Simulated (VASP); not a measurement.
# A single sheet of CrBr2: what the settings do to the work function, part 5 of 5

Wanted: the error that each setting leaves in the work function or ionisation potential of a single sheet of CrBr2.

VASP 6.6.1, plane waves and PAW; the level of theory is named at each step.

So far, highest filled level below the vacuum (eV): step 2 (the base run, PBEsol) 5.07; step 12 (a lower cutoff, ENCUT 280, PBEsol) 5.07; step 13 (another smearing width, SIGMA 0.02, PBEsol) 5.07; step 14 (another smearing width, SIGMA 0.4, PBEsol) 5.13; step 16 (another level, functional LDA) 5.17.

### Step 17. Another level, functional PBE

This step: PBE, spin-polarised from a ferromagnetic start (one magnetic atom a cell); plane waves and PAW (Br, Cr) (VASP 6.6.1).

Input file INCAR:

```
SYSTEM = CrBr2
PREC = Normal
ENCUT = 350
EDIFF = 1E-06
NELM = 120
ISMEAR = 0
SIGMA = 0.05
LREAL = .FALSE.
ALGO = Normal
GGA = PE
NBANDS = 17
ISPIN = 2
MAGMOM = 0 0 3
LMAXMIX = 4
LORBIT = 11
LWAVE = .FALSE.
LCHARG = .FALSE.
KPAR = 4
IDIPOL = 3
LDIPOL = .TRUE.
DIPOL = 0.5 0.5 0.5
LVHAR = .TRUE.
LVACPOTAV = .TRUE.
```

Input file POSCAR:

```
CrBr2
1.0
    4.1683699850      0.0000000000      0.0000000000
    2.5597016450      3.2898686630      0.0000000000
    0.0000000000      0.0000000000     18.0160793074
Br Cr
2 1
Direct
    0.5260881120      0.5260881120      0.5837052070
    0.2798100870      0.2798100870      0.4162947930
    0.9029490990      0.9029490990      0.5000000000
```

Input file KPOINTS:

```
Automatic mesh
0
Gamma
8 8 1
0 0 0
```

PAW data sets: Br and Cr (PBE family, release 64).

Started as:

```bash
mpirun -np 4 vasp_std
```

Log:

```text
[banner, memory and clock lines left out]
running    4 mpi-ranks, on    1 nodes
[...]
LDA part: xc-table for (Slater+PW92), standard interpolation
 POSCAR, INCAR and KPOINTS ok, starting setup
[...]
entering main loop
       N       E                     dE             d eps       ncg     rms          rms(c)
DAV:   1     0.142171541828E+03    0.14217E+03   -0.51169E+03  1428   0.618E+02
DAV:   2     0.918579636827E+01   -0.13299E+03   -0.12530E+03  1696   0.172E+02
DAV:   3    -0.139263107170E+02   -0.23112E+02   -0.22585E+02  2064   0.784E+01
DAV:   4    -0.147733465654E+02   -0.84704E+00   -0.84512E+00  1766   0.199E+01
[...]
DAV:  24    -0.146896162557E+02   -0.15833E-05   -0.80774E-08  1449   0.156E-03    0.157E-04
DAV:  25    -0.146896177860E+02   -0.15303E-05   -0.10270E-07  1469   0.139E-03    0.138E-04
DAV:  26    -0.146896182263E+02   -0.44028E-06   -0.40586E-08  1551   0.987E-04
 [... a notice as in an earlier step ...]

   1 F= -.14689618E+02 E0= -.14689618E+02  d E =-.899979E-13  mag=     4.0000
```

It took 16 s on 4 MPI ranks of Intel Xeon 6975P-C (Granite Rapids), shared host; peak memory 1 GiB; 63 s of CPU time.

OUTCAR, selected parts (step 17):

```text
  Total       -0.1855855     -0.3623305     -0.3294256      0.1135812     -0.0684902     -0.1400686
  in kB       -1.2035092     -2.3496889     -2.1363030      0.7365664     -0.4441546     -0.9083353
  external PRESSURE =      -1.8965004 kB  Pullay stress =       0.0000000 kB

 POSITION                                       TOTAL-FORCE (eV/Angst)
 -----------------------------------------------------------------------------------
      3.53956      1.73076     10.51608        -0.046548     -0.022761     -0.091732
      1.88258      0.92054      7.50000         0.046548      0.022761      0.091732
      6.07511      2.97058      9.00804         0.000000      0.000000     -0.000000
 -----------------------------------------------------------------------------------
    total drift:                                0.000129      0.000063      0.000064

  FREE ENERGIE OF THE ION-ELECTRON SYSTEM (eV)
  ---------------------------------------------------
  free  energy   TOTEN  =       -14.6896182263 eV
[... 7 lines left out ...]
    2        0.001  -0.035   0.009  -0.025
    3        0.058   0.033   3.666   3.758
--------------------------------------------------
tot          0.060  -0.036   3.684   3.707

[... 2 parts as in an earlier step ...]

[... 1 further part left out ...]
[key lines of the parts left out:]
E-fermi :  -2.4268
```

Against the base run its depth below the vacuum changes by +0.00 eV.

### Step 18. Another level, functional RPBE

This step: RPBE, spin-polarised from a ferromagnetic start (one magnetic atom a cell); plane waves and PAW (Br, Cr) (VASP 6.6.1).

INCAR, as its differences from that of step 17:

```diff
@@ -9,3 +9,3 @@
 ALGO = Normal
-GGA = PE
+GGA = RP
 NBANDS = 17
```

POSCAR is that of step 17.

KPOINTS is that of step 17.

Started as:

```bash
mpirun -np 4 vasp_std
```

Log:

```text
[... set-up lines as in an earlier step ...]
 entering main loop
       N       E                     dE             d eps       ncg     rms          rms(c)
DAV:   1     0.142491932907E+03    0.14249E+03   -0.51116E+03  1428   0.618E+02
DAV:   2     0.953350916503E+01   -0.13296E+03   -0.12534E+03  1720   0.171E+02
DAV:   3    -0.132118342635E+02   -0.22745E+02   -0.22269E+02  2042   0.778E+01
DAV:   4    -0.140449907825E+02   -0.83316E+00   -0.83145E+00  1750   0.199E+01
[...]
DAV:  24    -0.140162695375E+02   -0.12886E-05   -0.22286E-07  1556   0.353E-03    0.158E-04
DAV:  25    -0.140162707903E+02   -0.12527E-05   -0.12745E-07  1439   0.224E-03    0.173E-04
DAV:  26    -0.140162712531E+02   -0.46279E-06   -0.54574E-08  1570   0.157E-03
 [... a notice as in an earlier step ...]

   1 F= -.14016271E+02 E0= -.14016271E+02  d E =-.152728E-16  mag=     4.0000
```

The job ended after 18 s (4 MPI ranks; peak memory 1 GiB).

OUTCAR, selected parts (step 18):

```text
  Total        0.7170769      0.7179415      0.3303248     -0.0005556     -0.0158528     -0.0324204
  in kB        4.6501953      4.6558024      2.1421342     -0.0036033     -0.1028045     -0.2102444
  external PRESSURE =       3.8160440 kB  Pullay stress =       0.0000000 kB

 POSITION                                       TOTAL-FORCE (eV/Angst)
 -----------------------------------------------------------------------------------
      3.53956      1.73076     10.51608        -0.010803     -0.005283      0.127621
      1.88258      0.92054      7.50000         0.010803      0.005283     -0.127621
      6.07511      2.97058      9.00804        -0.000000      0.000000      0.000000
 -----------------------------------------------------------------------------------
    total drift:                                0.000141      0.000069      0.000060

  FREE ENERGIE OF THE ION-ELECTRON SYSTEM (eV)
  ---------------------------------------------------
  free  energy   TOTEN  =       -14.0162712531 eV

  energy  without entropy=      -14.0162712531  energy(sigma->0) =      -14.01627125

 magnetization (x)
# of ion       s       p       d       tot
------------------------------------------
    1       -0.000  -0.043   0.009  -0.034
    2       -0.000  -0.043   0.009  -0.034
    3        0.061   0.035   3.683   3.779
--------------------------------------------------
tot          0.061  -0.051   3.702   3.711

[... 2 parts as in an earlier step ...]

[... 1 further part left out ...]
[key lines of the parts left out:]
E-fermi :  -2.3311
```

Against the base run its depth below the vacuum changes by -0.04 eV.

### Step 19. Another level, functional optB88-vdW

This step: optB88-vdW, spin-polarised from a ferromagnetic start (one magnetic atom a cell); plane waves and PAW (Br, Cr) (VASP 6.6.1).

INCAR, as its differences from that of step 18:

```diff
@@ -9,3 +9,8 @@
 ALGO = Normal
-GGA = RP
+GGA = BO
+AGGAC = 0
+LUSE_VDW = .TRUE.
+PARAM1 = 0.1833333333
+PARAM2 = 0.22
+LASPH = .TRUE.
 NBANDS = 17
```

POSCAR is that of step 18.

KPOINTS is that of step 18.

Started as:

```bash
mpirun -np 4 vasp_std
```

Log:

```text
[banner, memory and clock lines left out]
running    4 mpi-ranks, on    1 nodes
[...]
|                                                                             |
|               ----> ADVICE to this user running VASP <----                  |
|                                                                             |
|     You have switched on vdW-DFT.                                           |
|     This routine was written and supplied by Jiri Klimes. We recommend      |
|     that you carefully read and cite the following publications:            |
|       J. Klimes, D.R. Bowler, A. Michelides                                 |
|          J. Phys.: Cond Matt. 22 022201 (2010)                              |
|       J. Klimes, D.R. Bowler, A. Michelides                                 |
|          Phys. Rev. B. 83, 195131 (2011)                                    |
|     and references therein.                                                 |
|                                                                             |

 [... a notice as in an earlier step ...]

 LDA part: xc-table for (Slater+PW92), standard interpolation
 POSCAR, INCAR and KPOINTS ok, starting setup
[...]
entering main loop
       N       E                     dE             d eps       ncg     rms          rms(c)
DAV:   1     0.145723558359E+03    0.14572E+03   -0.50653E+03  1428   0.617E+02
DAV:   2     0.142573201611E+02   -0.13147E+03   -0.12372E+03  1748   0.168E+02
DAV:   3    -0.795484478246E+01   -0.22212E+02   -0.21757E+02  1993   0.771E+01
DAV:   4    -0.878864676934E+01   -0.83380E+00   -0.83186E+00  1811   0.199E+01
[...]
DAV:   8    -0.869269951217E+01   -0.33770E-01   -0.13511E-01  1974   0.345E+00    0.216E+00
DAV:   9    -0.872254415801E+01   -0.29845E-01   -0.27587E-02  2021   0.216E+00    0.806E-01
DAV:  10    -0.873058184994E+01   -0.80377E-02   -0.59792E-03  1757   0.815E-01    0.415E-01
[... 100 further cycles ...]
DAV: 111    -0.873757461453E+01   -0.13767E-04   -0.47617E-05  1428   0.508E-02    0.479E-04
DAV: 112    -0.873756085059E+01    0.13764E-04   -0.27262E-05  1428   0.425E-02    0.475E-04
DAV: 113    -0.873754731891E+01    0.13532E-04   -0.38539E-05  1428   0.428E-02    0.519E-04
DAV: 114    -0.873755402494E+01   -0.67060E-05   -0.37617E-05  1428   0.408E-02    0.484E-04
[...]
DAV: 118    -0.873735567587E+01   -0.62766E-03   -0.69673E-05  1590   0.759E-02    0.326E-03
DAV: 119    -0.873745951950E+01   -0.10384E-03   -0.16930E-05  1552   0.327E-02    0.106E-03
DAV: 120    -0.873746288525E+01   -0.33658E-05   -0.22297E-05  1486   0.410E-02
 [... a notice as in an earlier step ...]

|                                                                             |
|           W    W    AA    RRRRR   N    N  II  N    N   GGGG   !!!           |
|           W    W   A  A   R    R  NN   N  II  NN   N  G    G  !!!           |
|           W    W  A    A  R    R  N N  N  II  N N  N  G       !!!           |
|           W WW W  AAAAAA  RRRRR   N  N N  II  N  N N  G  GGG   !            |
|           WW  WW  A    A  R   R   N   NN  II  N   NN  G    G                |
|           W    W  A    A  R    R  N    N  II  N    N   GGGG   !!!           |
|                                                                             |
|     The electronic self-consistency was not achieved in the given           |
|     number of steps (NELM). The forces and other quantities evaluated       |
|     might not be reliable so examine the results carefully. If you find     |
|     spurious results, we suggest increasing NELM, if you were close to      |
|     convergence or switching to a different ALGO or adjusting the           |
|     density mixing parameters otherwise.                                    |
|                                                                             |

   1 F= -.87374629E+01 E0= -.87374629E+01  d E =-.349043E-13  mag=     4.0000
```

Run time: 5.7 min. Hardware: 4 MPI ranks; peak memory 1.9 GiB.

From OUTCAR (step 19):

```text
 spin component 1
 k-point     1 :       0.0000    0.0000    0.0000
  band No.  band energies     occupation
    ...
      8      -5.2219      1.00000
[... 26 lines left out ...]
  Total       -0.6614113     -0.6158332     -0.2770909     -0.0292897      0.0079091      0.0162419
  in kB       -4.2892076     -3.9936370     -1.7969157     -0.1899418      0.0512899      0.1053273
  external PRESSURE =      -3.3599201 kB  Pullay stress =       0.0000000 kB

 POSITION                                       TOTAL-FORCE (eV/Angst)
 -----------------------------------------------------------------------------------
      3.53956      1.73076     10.51608         0.005878      0.002874     -0.064646
      1.88258      0.92054      7.50000        -0.005878     -0.002874      0.064646
      6.07511      2.97058      9.00804         0.000000      0.000000      0.000000
 -----------------------------------------------------------------------------------
    total drift:                                0.000025      0.000012      0.000137

  FREE ENERGIE OF THE ION-ELECTRON SYSTEM (eV)
  ---------------------------------------------------
  free  energy   TOTEN  =        -8.7374628852 eV
[... 11 lines left out ...]
    2        0.001  -0.027   0.009  -0.017
    3        0.056   0.031   3.657   3.744
--------------------------------------------------
tot          0.058  -0.023   3.674   3.710

[... 10 parts as in an earlier step ...]

[... 15 further parts left out ...]
[key lines of the parts left out:]
E-fermi :  -2.6413
```

The electronic loop did not meet EDIFF within NELM cycles, so this run is left out of the comparison.

### Step 20. Another level, functional r2SCAN

This step: r2SCAN, spin-polarised from a ferromagnetic start (one magnetic atom a cell); plane waves and PAW (Br, Cr) (VASP 6.6.1).

INCAR, as its differences from that of step 19:

```diff
@@ -9,7 +9,3 @@
 ALGO = Normal
-GGA = BO
-AGGAC = 0
-LUSE_VDW = .TRUE.
-PARAM1 = 0.1833333333
-PARAM2 = 0.22
+METAGGA = R2SCAN
 LASPH = .TRUE.
```

POSCAR is that of step 19.

KPOINTS is that of step 19.

Started as:

```bash
mpirun -np 4 vasp_std
```

Log:

```text
[banner, memory and clock lines left out]
running    4 mpi-ranks, on    1 nodes
[...]
[... a notice as in an earlier step ...]

 LDA part: xc-table for (None), standard interpolation
 POSCAR, INCAR and KPOINTS ok, starting setup
[...]
entering main loop
       N       E                     dE             d eps       ncg     rms          rms(c)
DAV:   1     0.114321983057E+03    0.11432E+03   -0.51782E+03  1428   0.623E+02
DAV:   2    -0.246955546179E+02   -0.13902E+03   -0.13205E+03  1803   0.175E+02
DAV:   3    -0.467351261464E+02   -0.22040E+02   -0.21622E+02  2058   0.787E+01
DAV:   4    -0.474948095327E+02   -0.75968E+00   -0.75818E+00  1721   0.190E+01
[...]
DAV:  30    -0.445059718824E+02   -0.29049E-05   -0.80823E-07  1235   0.101E-02    0.153E-02
DAV:  31    -0.445059730415E+02   -0.11590E-05   -0.41310E-07  1152   0.722E-03    0.153E-02
DAV:  32    -0.445059726489E+02    0.39251E-06   -0.45109E-07  1125   0.706E-03
 [... a notice as in an earlier step ...]

   1 F= -.44505973E+02 E0= -.44505973E+02  d E =-.406621E-14  mag=     3.9972
 [... a notice as in an earlier step ...]
```

Run time: 64 s. Hardware: 4 MPI ranks; peak memory 1 GiB; 4.2 min of CPU time.

Parts of OUTCAR (step 20):

```text
  Total       -0.4605007     -0.4428720     -0.2504778     -0.0113287      0.0007615      0.0015618
  in kB       -2.9863159     -2.8719949     -1.6243315     -0.0734658      0.0049386      0.0101283
  external PRESSURE =      -2.4942141 kB  Pullay stress =       0.0000000 kB

 POSITION                                       TOTAL-FORCE (eV/Angst)
 -----------------------------------------------------------------------------------
      3.53956      1.73076     10.51608         0.001900      0.000929     -0.091536
      1.88258      0.92054      7.50000        -0.001900     -0.000929      0.091536
      6.07511      2.97058      9.00804         0.000000      0.000000     -0.000000
 -----------------------------------------------------------------------------------
    total drift:                                0.000807      0.000394     -0.000423

  FREE ENERGIE OF THE ION-ELECTRON SYSTEM (eV)
  ---------------------------------------------------
  free  energy   TOTEN  =       -44.5059726489 eV

  energy  without entropy=      -44.5059726489  energy(sigma->0) =      -44.50597265

 magnetization (x)
# of ion       s       p       d       tot
------------------------------------------
    1        0.002  -0.038   0.008  -0.029
    2        0.002  -0.038   0.008  -0.029
    3        0.064   0.035   3.716   3.815
--------------------------------------------------
tot          0.067  -0.042   3.732   3.758

[... 2 parts as in an earlier step ...]

[... 1 further part left out ...]
[key lines of the parts left out:]
E-fermi :  -2.9398
```

Spin moment in the PAW sphere by atom:

```csv
atom,spin moment in the PAW sphere (μB)
Br1,-0.03
Br2,-0.03
Cr3,3.81
```

Against the base run its depth below the vacuum changes by +0.55 eV. The program printed no vacuum level, so the number is read from the planar average a third of the way across the gap.

### Step 21. Comparing the runs

Times are for 4 MPI ranks of Intel Xeon 6975P-C (Granite Rapids), shared host. The runs compared:

```
no.  functional  highest filled level below the vacuum (eV)  time  memory (GiB)
  1         LDA                                       5.169  13 s          0.88
  2         PBE                                       5.073  16 s           1.0
  3        RPBE                                       5.029  18 s           1.0
  4      r2SCAN                                       5.625  64 s           1.0
```

### Step 22. All runs together

This step: slab, study of settings, base PBEsol; plane waves and PAW (VASP 6.6.1).

No new run; the numbers come from the runs before.

This step gave:

| Property | Result |
| --- | --- |
| highest filled level below the vacuum | 5.073 eV |

Energies of other functionals are not comparable and are left out. All runs:

| change from the base run | level below the vacuum (eV) | shift (eV) | energy change (meV/atom) | core seconds |
| --- | --- | --- | --- | --- |
| base | 5.073 | 0 | 0 | 58.4 |
| mesh 3 x 3 | 5.127 | 0.054 | 7.7 | 16.8 |
| mesh 5 x 5 | 5.139 | 0.066 | 0.4 | 32 |
| mesh 12 x 12 | 5.073 | 0 | 0 | 96 |
| vacuum 5 A | - | - | -0.8 | 20 |
| vacuum 8 A | 5.064 | -0.009 | -0.1 | 29.6 |
| vacuum 24 A | 5.074 | 0 | 0.1 | 116 |
| cutoff 210 eV | 5.068 | -0.005 | 7.6 | 25.6 |
| cutoff 280 eV | 5.069 | -0.004 | -0.9 | 46.4 |
| smearing 0.02 eV | 5.073 | 0 | 0 | 59.2 |
| smearing 0.4 eV | 5.125 | 0.052 | 5.1 | 61.6 |
| LDA | 5.169 | 0.096 | - | 52.8 |
| PBE | 5.073 | 0 | - | 65.6 |
| RPBE | 5.029 | -0.044 | - | 71.2 |
| r2SCAN | 5.625 | 0.551 | - | 256 |

### Step 23. What came out

```json
{
  "highest filled level below the vacuum": "5.07 eV"
}
```

**Reading.** The base run puts the highest filled level 5.07 eV below the vacuum at the upper face. Among the meshes tried the largest shift is 0.07 eV (mesh 5 x 5, at 0.55 times the cost). The vacuum widths shift it by about 0.01 eV or less. The lower cutoffs shift it by about 0.01 eV or less. Among the smearing widths the largest shift is 0.05 eV (smearing 0.4 eV, at 1.1 times the cost). With vacuum 5 A no flat vacuum forms, so no level is given there, and the line on vacuum widths holds for the others alone. The functionals span 0.60 eV, from RPBE to r2SCAN. Where the program printed no vacuum level, the number is read from the planar average about a third of the way across the gap. The program warns that it found no field-free region at its default tolerance, also in runs whose level could not be checked against a flat part of the potential; that adds doubt to those levels. The thickness of the slab was not varied, and the small cell can't reconstruct. Costs come from a shared host, and the base run also writes a finer density of states, so small ratios mean little. All runs hold the atoms as cut and share one family of PAW data sets, so relaxation and each functional's own lattice are left out. LASPH is on in the runs with optB88-vdW and r2SCAN and off in those with LDA, PBE, PBEsol and RPBE, so these rows differ in more than the functional.

### Getting the failed run to converge

The single point in step 19 didn't reach self-consistency in the 120 steps that NELM allowed. Late in its longest cycle it stood at:

```text
DAV: 118    -0.873735567587E+01   -0.62766E-03   -0.69673E-05  1590   0.759E-02    0.326E-03
DAV: 119    -0.873745951950E+01   -0.10384E-03   -0.16930E-05  1552   0.327E-02    0.106E-03
DAV: 120    -0.873746288525E+01   -0.33658E-05   -0.22297E-05  1486   0.410E-02
```

VASP says so:

```text
 -----------------------------------------------------------------------------
|                                                                             |
|           W    W    AA    RRRRR   N    N  II  N    N   GGGG   !!!           |
|           W    W   A  A   R    R  NN   N  II  NN   N  G    G  !!!           |
|           W    W  A    A  R    R  N N  N  II  N N  N  G       !!!           |
|           W WW W  AAAAAA  RRRRR   N  N N  II  N  N N  G  GGG   !            |
|           WW  WW  A    A  R   R   N   NN  II  N   NN  G    G                |
|           W    W  A    A  R    R  N    N  II  N    N   GGGG   !!!           |
|                                                                             |
|     The electronic self-consistency was not achieved in the given           |
|     number of steps (NELM). The forces and other quantities evaluated       |
|     might not be reliable so examine the results carefully. If you find     |
|     spurious results, we suggest increasing NELM, if you were close to      |
|     convergence or switching to a different ALGO or adjusting the           |
|     density mixing parameters otherwise.                                    |
|                                                                             |
 -----------------------------------------------------------------------------
```

The first run and the new tries:

| run | outcome | wall time |
| --- | --- | --- |
| first run | not converged after 120 cycles | 5.7 min |
| the same settings | not converged after 120 cycles | 9.6 min |
| more electronic steps | not converged after 400 cycles | 35 min |
| gentler mixing of the density and more electronic steps | converged after 60 cycles | 5.5 min |

The first run was on 4 MPI ranks of Intel Xeon 6975P-C (Granite Rapids), shared host. The new runs used another build of VASP 6.6.1, on 4 MPI ranks of AMD EPYC (Zen 3) in a virtual machine, shared host. The input that worked differs from the first in these lines:

```diff
-NELM = 120
+NELM = 400
+AMIN = 0.01
+AMIX = 0.1
+BMIX = 1
+AMIX_MAG = 0.4
+BMIX_MAG = 1
```

Started by `mpirun -np 4 vasp_std`, it ends with:

```text
DAV:  58    -0.873758224911E+01    0.39653E-06   -0.12890E-05  1428   0.321E-02    0.401E-04
DAV:  59    -0.873758396367E+01   -0.17146E-05   -0.13643E-05  1428   0.330E-02    0.352E-04
DAV:  60    -0.873758444464E+01   -0.48097E-06   -0.88541E-06  1428   0.279E-02
```

Among its results: energy -8.7376 eV; gap 0.620 eV; moment of the cell 4.000 μB. The atoms that started with a large moment end with +3.74 μB. A cycle that is hard to converge can have several self-consistent states close together, and this doesn't show that it found the lowest.

[Lines on the potential files, build, host, timing and source positions are cut from VASP's logs without a mark.]

[Logs are printed without paths, hosts, clocks, repeated set-up lines and the standing remarks that a program may print on its own settings, such as how far it seeks lower states.]

[Hosts, paths, dates, database ids (printed as entryN), source tags and the programs' standing remarks are cut or masked in the printed files.]

[Runs that stopped without an error message from VASP are left out.]

[In band tables of VASP the shares of atoms and orbitals are scaled to a sum of 1 inside the atoms' spheres.]
